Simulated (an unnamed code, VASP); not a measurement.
# VBiO4 (Dreyerite) in two plane-wave programs

Wanted: the spread between two codes on one cell, functional and k mesh. Valence electrons are named where the data sets of a main pair hold unlike numbers.

Method: plane waves, with VASP 6.6.1 beside it; r2SCAN, DFT+U, in the unnamed code.

**1. Starting point**

The structure is tetragonal, space group I4_1/amd (No. 141). Conventional cell: a = 7.303 Å, b = 7.303 Å, c = 6.584 Å, α = 90.00°, β = 90.00°, γ = 90.00°. Nearest to V lie 4 O at 1.70 Å. Bi has 8 O at 2.41 to 2.55 Å nearest. Nearest to O lie 1 V at 1.70 Å and 2 Bi at 2.41 to 2.55 Å. Farther neighbours and most contacts between anions are not listed.

As a file:

```xyz
12
Lattice="-3.6515 3.6515 3.2920 3.6515 -3.6515 3.2920 3.6515 3.6515 -3.2920" Properties=species:S:1:pos:R:3 pbc="T T T"
V     0.0000    0.0000    3.2920
V     3.6515    0.0000    1.6460
Bi    0.0000    3.6515    1.6460
Bi    0.0000    0.0000    0.0000
O     3.6515    2.3516   -1.0995
O     4.9514    0.0000    0.5465
O     0.0000    1.2999    2.1925
O     2.3516    0.0000    0.5465
O     3.6515    1.2999    2.7455
O     1.2999    0.0000    4.3915
O     3.6515   -1.2999    2.7455
O     2.3516    3.6515    1.0995
```

**2. VASP: single point, r2SCAN, DFT+U**

A single point takes one fixed geometry, so differences don't come from the geometry; what else differs is listed under the comparison.

Lines of VASP's logs that name or quote its potential files are left out.

The input, INCAR:

```
SYSTEM = VBiO4
PREC = Accurate
ENCUT = 440
EDIFF = 1E-08
NELM = 100
ISMEAR = 0
SIGMA = 0.01
LREAL = .FALSE.
ALGO = Normal
METAGGA = R2SCAN
LASPH = .TRUE.
NBANDS = 72
ISPIN = 2
MAGMOM = 2 -2 0 0 0 0 0 0 0 0 0 0
LDAU = .TRUE.
LDAUTYPE = 2
LDAUL = 2 -1 -1
LDAUU = 5.3 0 0
LDAUJ = 0 0 0
LDAUPRINT = 1
LMAXMIX = 4
LORBIT = 11
LWAVE = .TRUE.
LCHARG = .FALSE.
```

The input, POSCAR:

```
VBiO4
1.0
   -3.6515000000      3.6515000000      3.2920000000
    3.6515000000     -3.6515000000      3.2920000000
    3.6515000000      3.6515000000     -3.2920000000
V Bi O
2 2 8
Direct
    0.5000000000      0.5000000000      0.0000000000
    0.2500000000      0.7500000000      0.5000000000
    0.7500000000      0.2500000000      0.5000000000
    0.0000000000      0.0000000000      0.0000000000
    0.1550000000      0.3330000000      0.8220000000
    0.0830000000      0.7610000000      0.6780000000
    0.5110000000      0.3330000000      0.1780000000
    0.0830000000      0.4050000000      0.3220000000
    0.5950000000      0.9170000000      0.6780000000
    0.6670000000      0.8450000000      0.1780000000
    0.2390000000      0.9170000000      0.3220000000
    0.6670000000      0.4890000000      0.8220000000
```

The input, KPOINTS:

```
Automatic mesh
0
Gamma
2 2 2
0 0 0
```

The projector-augmented-wave data sets are V_sv_GW, Bi_d_GW and O_GW (PBE family, release 64).

Launch:

```console
$ mpirun -np 16 vasp_std
```

Numbers of over 12 decimals in the logs are rounded to 6 here.

The program printed:

```text
[banner, memory and clock lines left out]
running   16 mpi-ranks, on    1 nodes
 distrk:  each k-point on   16 cores,    1 groups
 distr:  one band on    1 cores,   16 groups

 POSCAR found type information on POSCAR V BiO
 POSCAR found :  3 types and      12 ions
|                                                                             |
|           W    W    AA    RRRRR   N    N  II  N    N   GGGG   !!!           |
|           W    W   A  A   R    R  NN   N  II  NN   N  G    G  !!!           |
|           W    W  A    A  R    R  N N  N  II  N N  N  G       !!!           |
|           W WW W  AAAAAA  RRRRR   N  N N  II  N  N N  G  GGG   !            |
|           WW  WW  A    A  R   R   N   NN  II  N   NN  G    G                |
|           W    W  A    A  R    R  N    N  II  N    N   GGGG   !!!           |
|                                                                             |
|     For optimal performance we recommend to set                             |
|       NCORE = 2 up to number-of-cores-per-socket                            |
|     NCORE specifies how many cores store one orbital (NPAR=cpu/NCORE).      |
|     This setting can greatly improve the performance of VASP for DFT.       |
|     The default, NCORE=1 might be grossly inefficient on modern             |
|     multi-core architectures or massively parallel machines. Do your [...]  |
|     Unfortunately you need to use the default for GW and RPA                |
|     calculations (for HF NCORE is supported but not extensively tested      |
|     yet).                                                                   |
|                                                                             |

|                                                                             |
|               ----> ADVICE to this user running VASP <----                  |
|                                                                             |
|     You enforced a specific xc type in the INCAR file but a different       |
|     [... a line on the potential file left out ...]
|     I HOPE YOU KNOW WHAT YOU ARE DOING!                                     |
|                                                                             |

 LDA part: xc-table for (None), standard interpolation
|                                                                             |
|           W    W    AA    RRRRR   N    N  II  N    N   GGGG   !!!           |
|           W    W   A  A   R    R  NN   N  II  NN   N  G    G  !!!           |
|           W    W  A    A  R    R  N N  N  II  N N  N  G       !!!           |
|           W WW W  AAAAAA  RRRRR   N  N N  II  N  N N  G  GGG   !            |
|           WW  WW  A    A  R   R   N   NN  II  N   NN  G    G                |
|           W    W  A    A  R    R  N    N  II  N    N   GGGG   !!!           |
|                                                                             |
|     The number of bands has been changed from the values supplied in [...]  |
|     The orbitals not found in the WAVECAR file will be initialized with     |
|     random numbers, which is usually adequate. For correlated               |
|     calculations, however, you should redo the groundstate calculation.     |
|     I found NBANDS = 72. Now, NBANDS = 80.                                  |
|                                                                             |

 POSCAR, INCAR and KPOINTS ok, starting setup
 FFT: planning ... GRIDC
 FFT: planning ... GRID_SOFT
 FFT: planning ... GRID
 WAVECAR not read
 entering main loop
       N       E                     dE             d eps       ncg     rms          rms(c)
DAV:   1     0.127580895622E+04    0.12758E+04   -0.54041E+04  2032   0.190E+03
DAV:   2    -0.127680780486E+03   -0.14035E+04   -0.12947E+04  2240   0.800E+02
DAV:   3    -0.277942268809E+03   -0.15026E+03   -0.14739E+03  2160   0.243E+02
DAV:   4    -0.283991378889E+03   -0.60491E+01   -0.60245E+01  1984   0.479E+01
DAV:   5    -0.284221499936E+03   -0.23012E+00   -0.23002E+00  2112   0.110E+01    0.434E+01
DAV:   6    -0.213731754521E+03    0.70490E+02   -0.89060E+01  2112   0.160E+02    0.249E+01
DAV:   7    -0.213848495514E+03   -0.11674E+00   -0.31823E+01  2192   0.970E+01    0.173E+01
DAV:   8    -0.212448880674E+03    0.13996E+01   -0.29791E+00  2144   0.222E+01    0.913E+00
DAV:   9    -0.212793535590E+03   -0.34465E+00   -0.12825E+00  2064   0.140E+01    0.336E+00
DAV:  10    -0.212711532352E+03    0.82003E-01   -0.20744E-01  2080   0.731E+00    0.823E-01
DAV:  11    -0.212709208862E+03    0.23235E-02   -0.19281E-02  2240   0.129E+00    0.440E-01
DAV:  12    -0.212708662483E+03    0.54638E-03   -0.86643E-03  2208   0.114E+00    0.166E-01
DAV:  13    -0.212708858849E+03   -0.19637E-03   -0.18203E-03  2448   0.406E-01    0.131E-01
DAV:  14    -0.212708654029E+03    0.20482E-03   -0.26923E-04  2128   0.298E-01    0.457E-02
DAV:  15    -0.212708698219E+03   -0.44191E-04   -0.19232E-04  2256   0.197E-01    0.365E-02
DAV:  16    -0.212708692352E+03    0.58675E-05   -0.38290E-05  2160   0.103E-01    0.641E-03
DAV:  17    -0.212708693181E+03   -0.82987E-06   -0.29729E-06  1936   0.118E-02    0.421E-03
DAV:  18    -0.212708694105E+03   -0.92359E-06   -0.72563E-07  2464   0.129E-02    0.259E-03
DAV:  19    -0.212708693977E+03    0.12757E-06   -0.17234E-07  2096   0.677E-03    0.325E-04
DAV:  20    -0.212708693972E+03    0.56152E-08   -0.12740E-08  1120   0.925E-04
   1 F= -.21270869E+03 E0= -.21270869E+03  d E =0.000000E+00  mag=     0.0000
 writing wavefunctions
```

OUTCAR, selected parts (step 2):

```text
ion  position               nearest neighbor table
   1  0.500  0.500  0.000-   5 1.70  10 1.70   7 1.70  12 1.70
   2  0.250  0.750  0.500-   8 1.70   9 1.70   6 1.70  11 1.70
   3  0.750  0.250  0.500-   7 2.41  12 2.41  10 2.41   5 2.41   8 2.55   9 2.55   6 2.55  11 2.55

  LATTYP: Found a body centered tetragonal cell.
 ALAT       =     7.3030000000
 C/A-ratio  =     0.9015473093

 Subroutine GETGRP returns: Found 16 space group operations
 (whereof  8 operations were pure point group operations)

The static configuration has the point symmetry D_2d.
 The point group associated with its full space group is D_4h.

 Found      4 irreducible k-points:

   k-points           NKPTS =      4   k-points in BZ     NKDIM =      4   number of bands    NBANDS=     80

   dimension x,y,z NGX =    42 NGY =   42 NGZ =   42
   dimension x,y,z NGXF=    84 NGYF=   84 NGZF=   84

   ENCUT  =  440.0 eV  32.34 Ry    5.69 a.u.  10.47 10.47 10.47*2*pi/ulx,y,z

   NELECT =     108.0000    total number of electrons

 k-points in reciprocal lattice and weights: Automatic mesh
   0.00000000  0.00000000  0.00000000       0.125
   0.50000000  0.00000000  0.00000000       0.500
   0.50000000  0.50000000  0.00000000       0.250
   0.50000000  0.50000000  0.50000000       0.125

atom =   1  type =  1  l = 2

 onsite density matrix

spin component  1

  0.1739 -0.0000 -0.0000  0.0000  0.0000
 -0.0000  0.2927 -0.0000 -0.0000 -0.0000
 -0.0000 -0.0000  0.1679  0.0000 -0.0000
  0.0000 -0.0000  0.0000  0.2927  0.0000
  0.0000 -0.0000 -0.0000  0.0000  0.2632

spin component  2

  0.1739 -0.0000  0.0000  0.0000  0.0000
 -0.0000  0.2927 -0.0000  0.0000 -0.0000
  0.0000 -0.0000  0.1679 -0.0000 -0.0000
  0.0000  0.0000 -0.0000  0.2927  0.0000
  0.0000 -0.0000 -0.0000  0.0000  0.2632

 occupancies and eigenvectors

  o =  0.1679  v =  0.0000  0.0000  0.0000  0.0000  0.0000  0.0000 -0.0000 -1.0000 -0.0000 -0.0000      0.0000  0.0000  0.0000  0.0000  0.0000  0.0000  0.0000  0.0000  0.0000  0.0000
  o =  0.1679  v =  0.0000  0.0000  1.0000 -0.0000 -0.0000  0.0000  0.0000  0.0000  0.0000  0.0000      0.0000  0.0000  0.0000  0.0000  0.0000  0.0000  0.0000  0.0000  0.0000  0.0000
  o =  0.1739  v =  0.0000  0.0000  0.0000  0.0000  0.0000  1.0000  0.0000  0.0000  0.0000  0.0000      0.0000  0.0000  0.0000  0.0000  0.0000  0.0000  0.0000  0.0000  0.0000  0.0000
  o =  0.1739  v =  1.0000  0.0000  0.0000  0.0000  0.0000  0.0000  0.0000  0.0000  0.0000  0.0000      0.0000  0.0000  0.0000  0.0000  0.0000  0.0000  0.0000  0.0000  0.0000  0.0000
  o =  0.2632  v =  0.0000  0.0000  0.0000  0.0000  0.0000  0.0000  0.0000 -0.0000 -0.0000  1.0000      0.0000  0.0000  0.0000  0.0000  0.0000  0.0000  0.0000  0.0000  0.0000  0.0000
  o =  0.2632  v =  0.0000 -0.0000 -0.0000  0.0000 -1.0000  0.0000  0.0000  0.0000  0.0000  0.0000      0.0000  0.0000  0.0000  0.0000  0.0000  0.0000  0.0000  0.0000  0.0000  0.0000
  o =  0.2927  v =  0.0000  0.0000  0.0000  0.0000  0.0000  0.0000 -0.7230  0.0000  0.6908  0.0000      0.0000  0.0000  0.0000  0.0000  0.0000  0.0000  0.0000  0.0000  0.0000  0.0000
  o =  0.2927  v =  0.0000  0.0000  0.0000  0.0000  0.0000  0.0000 -0.6908  0.0000 -0.7230  0.0000      0.0000  0.0000  0.0000  0.0000  0.0000  0.0000  0.0000  0.0000  0.0000  0.0000
  o =  0.2927  v =  0.0000 -0.7687 -0.0000 -0.6397 -0.0000  0.0000  0.0000  0.0000  0.0000  0.0000      0.0000  0.0000  0.0000  0.0000  0.0000  0.0000  0.0000  0.0000  0.0000  0.0000
  o =  0.2927  v =  0.0000  0.6397  0.0000 -0.7687 -0.0000  0.0000  0.0000  0.0000  0.0000  0.0000      0.0000  0.0000  0.0000  0.0000  0.0000  0.0000  0.0000  0.0000  0.0000  0.0000

atom =   2  type =  1  l = 2

 onsite density matrix

spin component  1

  0.1739 -0.0000 -0.0000 -0.0000 -0.0000
 -0.0000  0.2927  0.0000 -0.0000  0.0000
 -0.0000  0.0000  0.1679 -0.0000 -0.0000
 -0.0000 -0.0000 -0.0000  0.2927 -0.0000
 -0.0000  0.0000 -0.0000 -0.0000  0.2632

spin component  2

  0.1739 -0.0000  0.0000 -0.0000 -0.0000
 -0.0000  0.2927  0.0000  0.0000  0.0000
  0.0000  0.0000  0.1679  0.0000 -0.0000
 -0.0000  0.0000  0.0000  0.2927  0.0000
 -0.0000  0.0000 -0.0000  0.0000  0.2632

 occupancies and eigenvectors

  o =  0.1679  v =  0.0000  0.0000 -1.0000 -0.0000  0.0000  0.0000  0.0000  0.0000  0.0000  0.0000      0.0000  0.0000  0.0000  0.0000  0.0000  0.0000  0.0000  0.0000  0.0000  0.0000
  o =  0.1679  v =  0.0000  0.0000  0.0000  0.0000  0.0000  0.0000  0.0000  1.0000 -0.0000  0.0000      0.0000  0.0000  0.0000  0.0000  0.0000  0.0000  0.0000  0.0000  0.0000  0.0000
  o =  0.1739  v =  1.0000  0.0000  0.0000  0.0000  0.0000  0.0000  0.0000  0.0000  0.0000  0.0000      0.0000  0.0000  0.0000  0.0000  0.0000  0.0000  0.0000  0.0000  0.0000  0.0000
  o =  0.1739  v =  0.0000  0.0000  0.0000  0.0000  0.0000  1.0000  0.0000  0.0000  0.0000  0.0000      0.0000  0.0000  0.0000  0.0000  0.0000  0.0000  0.0000  0.0000  0.0000  0.0000
  o =  0.2632  v =  0.0000 -0.0000  0.0000  0.0000  1.0000  0.0000  0.0000  0.0000  0.0000  0.0000      0.0000  0.0000  0.0000  0.0000  0.0000  0.0000  0.0000  0.0000  0.0000  0.0000
  o =  0.2632  v =  0.0000  0.0000  0.0000  0.0000  0.0000  0.0000 -0.0000 -0.0000 -0.0000  1.0000      0.0000  0.0000  0.0000  0.0000  0.0000  0.0000  0.0000  0.0000  0.0000  0.0000
  o =  0.2927  v =  0.0000  0.4502 -0.0000 -0.8929 -0.0000  0.0000  0.0000  0.0000  0.0000  0.0000      0.0000  0.0000  0.0000  0.0000  0.0000  0.0000  0.0000  0.0000  0.0000  0.0000
  o =  0.2927  v =  0.0000  0.8929 -0.0000  0.4502 -0.0000  0.0000  0.0000  0.0000  0.0000  0.0000      0.0000  0.0000  0.0000  0.0000  0.0000  0.0000  0.0000  0.0000  0.0000  0.0000
  o =  0.2927  v =  0.0000  0.0000  0.0000  0.0000  0.0000  0.0000 -0.4436  0.0000  0.8962 -0.0000      0.0000  0.0000  0.0000  0.0000  0.0000  0.0000  0.0000  0.0000  0.0000  0.0000
  o =  0.2927  v =  0.0000  0.0000  0.0000  0.0000  0.0000  0.0000  0.8962 -0.0000  0.4436  0.0000      0.0000  0.0000  0.0000  0.0000  0.0000  0.0000  0.0000  0.0000  0.0000  0.0000

 average (electrostatic) potential at core
       1-106.1864       2-106.1864       3 -64.3706       4 -64.3706       5 -75.9780
       6 -75.9780       7 -75.9780       8 -75.9780       9 -75.9780      10 -75.9780
      11 -75.9780      12 -75.9780

 E-fermi :   1.5567

 spin component 1
 k-point     1 :       0.0000    0.0000    0.0000
  band No.  band energies     occupation
    ...
     50       0.3638      1.00000
     51       0.5047      1.00000
     52       0.6874      1.00000
     53       0.6874      1.00000
     54       0.8863      1.00000
     55       5.3075      0.00000
     56       5.3737      0.00000
     57       5.8213      0.00000
     58       5.9036      0.00000
     59       6.1511      0.00000
    ...

 k-point     2 :       0.5000    0.0000    0.0000
  band No.  band energies     occupation
    ...
     50       0.2662      1.00000
     51       0.3585      1.00000
     52       0.6144      1.00000
     53       0.7456      1.00000
     54       1.1102      1.00000
     55       4.8672      0.00000
     56       5.3231      0.00000
     57       5.4513      0.00000
     58       5.6243      0.00000
     59       6.0153      0.00000
    ...

 k-point     3 :       0.5000    0.5000    0.0000
  band No.  band energies     occupation
    ...
     50       0.1486      1.00000
     51       0.5772      1.00000
     52       0.5772      1.00000
     53       0.8194      1.00000
     54       0.8194      1.00000
     55       5.4016      0.00000
     56       5.4016      0.00000
     57       5.7033      0.00000
     58       5.7033      0.00000
     59       5.8012      0.00000
    ...

 k-point     4 :       0.5000    0.5000    0.5000
  band No.  band energies     occupation
    ...
     51       0.4626      1.00000
     52       0.4626      1.00000
     53       0.6236      1.00000
     54       0.6236      1.00000
     55       5.1941      0.00000
     56       5.1941      0.00000
     57       5.5068      0.00000
     58       5.5068      0.00000
     59       5.8161      0.00000
     60       5.8162      0.00000
    ...

 spin component 2
 k-point     1 :       0.0000    0.0000    0.0000
  band No.  band energies     occupation
    ...
     50       0.3638      1.00000
     51       0.5047      1.00000
     52       0.6874      1.00000
     53       0.6874      1.00000
     54       0.8863      1.00000
     55       5.3075      0.00000
     56       5.3737      0.00000
     57       5.8213      0.00000
     58       5.9036      0.00000
     59       6.1511      0.00000
    ...

 k-point     4 :       0.5000    0.5000    0.5000
  band No.  band energies     occupation
    ...
     50       0.2702      1.00000
     51       0.4626      1.00000
     52       0.4626      1.00000
     53       0.6236      1.00000
     54       0.6236      1.00000
     55       5.1941      0.00000
     56       5.1941      0.00000
     57       5.5068      0.00000
     58       5.5068      0.00000
     59       5.8161      0.00000
    ...

  Total       -0.9060515     -0.9060515     -3.1751701      0.0000000      0.0000000      0.0000000
  in kB       -8.2680104     -8.2680104    -28.9744466      0.0000000      0.0000000      0.0000000
  external PRESSURE =     -15.1701558 kB  Pullay stress =       0.0000000 kB

  energy-cutoff  :      440.00
  volume of cell :      175.57
      direct lattice vectors                 reciprocal lattice vectors
    -3.651500000  3.651500000  3.292000000     0.000000000  0.136930029  0.151883354
     3.651500000 -3.651500000  3.292000000     0.136930029  0.000000000  0.151883354
     3.651500000  3.651500000 -3.292000000     0.136930029  0.136930029  0.000000000

 POSITION                                       TOTAL-FORCE (eV/Angst)
 -----------------------------------------------------------------------------------
      0.00000      0.00000      3.29200        -0.000000      0.000000     -0.000000
      3.65150      0.00000      1.64600        -0.000000      0.000000     -0.000000
      0.00000      3.65150      1.64600        -0.000000      0.000000     -0.000000
      0.00000      0.00000      0.00000        -0.000000      0.000000     -0.000000
      3.65150      2.35157     -1.09953        -0.000000     -1.135219     -0.786717
      4.95143     -0.00000      0.54647         1.135219      0.000000     -0.786717
     -0.00000      1.29993      2.19247         0.000000      1.135219     -0.786717
      2.35157      0.00000      0.54647        -1.135219      0.000000     -0.786717
      3.65150      1.29993      2.74553         0.000000      1.135219      0.786717
      1.29993      0.00000      4.39153         1.135219      0.000000      0.786717
      3.65150     -1.29993      2.74553        -0.000000     -1.135219      0.786717
      2.35157      3.65150      1.09953        -1.135219      0.000000      0.786717
 -----------------------------------------------------------------------------------
    total drift:                               -0.000000     -0.000000      0.000000

  FREE ENERGIE OF THE ION-ELECTRON SYSTEM (eV)
  ---------------------------------------------------
  free  energy   TOTEN  =      -212.7086939718 eV

  energy  without entropy=     -212.7086939718  energy(sigma->0) =     -212.70869397

 total charge
# of ion       s       p       d       f       tot
--------------------------------------------------
    1        2.144   6.217   2.347   0.069  10.777
    2        2.144   6.217   2.347   0.069  10.777
    3        3.775   0.600  10.045   0.069  14.489
    4        3.775   0.600  10.045   0.069  14.489
    5        1.572   3.437   0.000   0.000   5.008
    6        1.572   3.437   0.000   0.000   5.008
    7        1.572   3.437   0.000   0.000   5.008
    8        1.572   3.437   0.000   0.000   5.008
    9        1.572   3.437   0.000   0.000   5.008
   10        1.572   3.437   0.000   0.000   5.008
   11        1.572   3.437   0.000   0.000   5.008
   12        1.572   3.437   0.000   0.000   5.008
--------------------------------------------------
tot         24.411  41.129  24.784   0.276  90.600

 magnetization (x)
# of ion       s       p       d       f       tot
--------------------------------------------------
    1        0.000   0.000   0.000   0.000   0.000
    2       -0.000  -0.000  -0.000  -0.000  -0.000
    3        0.000   0.000   0.000  -0.000   0.000
    4       -0.000  -0.000  -0.000   0.000  -0.000
    5       -0.000  -0.000   0.000   0.000  -0.000
    6        0.000   0.000   0.000   0.000   0.000
    7       -0.000  -0.000   0.000   0.000  -0.000
    8        0.000   0.000   0.000   0.000   0.000
    9        0.000   0.000   0.000   0.000   0.000
   10       -0.000  -0.000   0.000   0.000  -0.000
   11        0.000   0.000   0.000   0.000   0.000
   12       -0.000  -0.000   0.000   0.000  -0.000
--------------------------------------------------
tot          0.000   0.000   0.000   0.000   0.000
```

The moments of VASP's start collapse, so its state is non-magnetic. The gap is read on the k-mesh alone, so it is an upper bound where the band edges lie off the mesh. The PAW data sets were made with PBE, which is usual practice but a small mismatch for other functionals.

(Part 1 of 2 ends here.)

[Lines on the potential files, build, host, timing and source positions are cut from VASP's logs without a mark.]

[Logs are printed without paths, hosts, clocks, repeated set-up lines and the standing remarks that a program may print on its own settings, such as how far it seeks lower states.]

[Hosts, paths, dates, database ids (printed as entryN), source tags and the programs' standing remarks are cut or masked in the printed files.]

[VASP runs that did not converge can be left out without a line of their own.]
